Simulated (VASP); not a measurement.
# GW band gap, scheme by scheme: compounds in the zincblende structure

PBE, GW, VASP 6.6.1. GW scheme: G0W0; Iterations: 1. Cutoff, mesh and other numerical settings are chosen for each system.

| System | k mesh | Response cutoff (eV) | Quasiparticle gap on the mesh (eV) | Gap of the starting point on the mesh (eV) | Quasiparticle gap at the zone centre (eV) | Starting gap at the zone centre (eV) |
|---|---|---|---|---|---|---|
| CdS | 4 × 4 × 4 | 160 | 1.93 | 1.13 | 1.93 | 1.13 |
| BAs | 4 × 4 × 4 | 200 | 1.92 | 1.41 | 4.09 | 3.26 |
| AlAs | 4 × 4 × 4 | 160 | 2.03 | 1.41 | 3.06 | 2.04 |
| GaAs | 4 × 4 × 4 | 160 | 1.38 | 0.50 | 1.38 | 0.50 |
| ZnSe | 4 × 4 × 4 | 160 | ? | ? | ? | ? |
| CdSe | 3 × 3 × 3 | 130 | 1.10 | 0.49 | 1.10 | 0.49 |
| BeTe | 3 × 3 × 3 | 130 | 2.91 | 2.14 | 4.51 | 3.54 |
| CdTe | 4 × 4 × 4 | 130 | 1.61 | 0.85 | 1.61 | 0.85 |
| CuI | 4 × 4 × 4 | 130 | 2.12 | 1.11 | 2.12 | 1.11 |

What does the same calculation give for ZnSe?

## Answer

Quasiparticle gap on the mesh (eV): 2.38; Gap of the starting point on the mesh (eV): 1.27; Quasiparticle gap at the zone centre (eV): 2.38; Starting gap at the zone centre (eV): 1.27.

Limits: The gaps are those between levels on the mesh, so band edges that lie off it aren't seen; spin-orbit coupling is left out, which matters most with heavy elements; with meshes this small the screening of crystals with small gaps comes out far too strong, so their corrections aren't converged.

## Input for GaAs

INCAR.step1:
```
PREC = Accurate
ENCUT = 500
ISMEAR = 0
SIGMA = 0.05
LASPH = T
LREAL = F
GGA = PE
ALGO = Normal
EDIFF = 1E-8
NELM = 150
LWAVE = T
LCHARG = F
KPAR = 4
```

INCAR.step2, as INCAR.step1 but for:
```
- ALGO = Normal
- NELM = 150
+ ALGO = Exact
+ NELM = 1
+ ISTART = 1
+ NBANDS = 216
+ LOPTICS = T
```

INCAR.step3:
```
PREC = Accurate
ENCUT = 500
ISMEAR = 0
SIGMA = 0.05
LASPH = T
LREAL = F
GGA = PE
ALGO = EVGW0
NBANDS = 216
NBANDSGW = 13
ENCUTGW = 160
NOMEGA = 48
PRECFOCK = Fast
ISTART = 1
LWAVE = F
LCHARG = F
NELMGW = 1
KPAR = 4
```

KPOINTS:
```
k-points
0
Gamma
  4 4 4
```

POSCAR:
```
GaAs
1.0
    0.0000000000      2.8268500000      2.8268500000
    2.8268500000      0.0000000000      2.8268500000
    2.8268500000      2.8268500000      0.0000000000
As Ga
1 1
Direct
    0.7500000000      0.7500000000      0.7500000000
    0.0000000000      0.0000000000      0.0000000000
```

Commands (each step's output is kept before the next begins):
```
cat potpaw_PBE.64/As_GW/POTCAR potpaw_PBE.64/Ga_d_GW/POTCAR > POTCAR
cp INCAR.step1 INCAR
mpirun -np 4 vasp_std > vasp.out
cp INCAR.step2 INCAR
mpirun -np 4 vasp_std > vasp.out
cp INCAR.step3 INCAR
mpirun -np 4 vasp_std > vasp.out
```

Cost: 9 timed runs behind this (inputs of 2 atoms) took 11 to 82 s of wall time each (median 55 s), on 4 MPI ranks of various AMD EPYC and Intel Xeon processors. The hosts were shared with other jobs.

A second look at the settings:

There is a warning in the output of some of the VASP runs behind these results:

```
Automatic setting of frequency mesh for GW failed. Frequency mesh
properly not suitable for determining QP energies. Consider
increasing number of kpoints.
```

The frequency grid is too coarse. The warning speaks of k-points, but it appears when OMEGAMAX/NOMEGA is more than about half the Kohn–Sham gap, and a denser frequency grid ends it on the same k mesh.

Each run in the table below was done again with the change shown and all else as before, and then once more to test whether that is enough. The warning no longer appears. No other runs are compared here.

| run | change | quantity | first run | second run | third run |
| --- | --- | --- | --- | --- | --- |
| CdSe, PBE, 3×3×3 mesh | NOMEGA 48 → 144, OMEGAMAX default → 30, then NOMEGA 240 | quasiparticle gap (eV) | 1.10 | 1.09 | 1.08 |
| GaAs, PBE, 4×4×4 mesh | NOMEGA 48 → 144, OMEGAMAX default → 30, then NOMEGA 240 | quasiparticle gap (eV) | 1.38 | 1.38 | 1.36 |

The first change moves the values by up to 0.01 eV, and the next by up to 0.02 eV, which is a guide to the uncertainty that this setting still leaves. The k mesh, the bands and the response cutoff are unchanged, so this says nothing about their convergence.

All runs used VASP 6.6.1, the later ones in a build with local bug fixes that don't change this comparison. The second runs took 50 s to 234 s each on one core of an Intel Xeon, on a shared host.
